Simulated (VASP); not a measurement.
Crystal: Ag.

```
Ag
1.0
     0.00000    2.03000    2.03000
     2.03000    0.00000    2.03000
     2.03000    2.03000    0.00000
Ag
1
Direct
  0.00000 0.00000 0.00000
```

- Program: VASP 6.6.1
- Task: relaxation of cell and atoms
- Functional: PBE
- Potentials or basis: VASP PAW PBE potentials, recommended
- Cutoff: 230 eV
- k mesh: 18 × 18 × 18
- Occupations: methfessel-paxton, width 0.1 eV
- Spin: no spin polarisation

At the start: pressure -6.2 GPa; volume 16.73 Å³/atom.

Question: Where does the relaxation end?

Answer: After 6 steps the energy has fallen by 8.6 meV/atom and the volume is 16.29 Å³/atom (-2.6 %); space group Fm-3m (No. 225).

The path:
```
step  energy change (eV)  largest force (eV/Å)  pressure (GPa)  volume (Å³)
   1              0.0000                0.0000           -6.16        16.73
   2              0.0459                0.0000           17.18        15.22
   3             -0.0086                0.0000           -0.21        16.29
   4             -0.0086                0.0000            0.12        16.28
   5             -0.0086                0.0000           -0.21        16.30
   6             -0.0086                0.0000           -0.01        16.29
```

Final structure:
```
CELL_PARAMETERS angstrom
0.00000 2.01195 2.01195
2.01195 0.00000 2.01195
2.01195 2.01195 0.00000
ATOMIC_POSITIONS crystal
Ag 0.00000 0.00000 0.00000
```

Timing: the PBE cell relaxation behind this needed 16 s on one MPI rank of Intel Xeon Platinum 8375C (Ice Lake). Launch command: `mpirun -np 1 vasp_std > vasp.out`. The host was shared with other jobs.

Refining the calculation:

There is a fault in the input of the VASP run above. ENCUT = 230 eV lies below the default cutoff (ENMAX) of the Ag potential. An incomplete basis shows most in the stress, where it acts as a false pressure (Pulay stress), and so also in a relaxed cell. The usual choice for stresses is about 1.3 times the largest ENMAX.

So the calculation was run again with this line in the INCAR, and nothing else changed:

```
ENCUT = 330
```

|  | first run | second run |
| --- | --- | --- |
| relaxed volume per atom (Å³) | 16.29 | 17.70 |
| relaxed length of the first cell vector (Å) | 2.845 | 2.925 |

With the change the relaxed volume per atom grows by 1.41 Å³ (8.7 %). As far as this setting goes, the second run's values are the better ones. The other settings and the input cell are as before, and weren't tested.

Both runs used VASP 6.6.1, the later one in a build with local bug fixes that don't change this comparison. The second took 22 s on one core of an Intel Xeon 6975P-C, on a shared host.
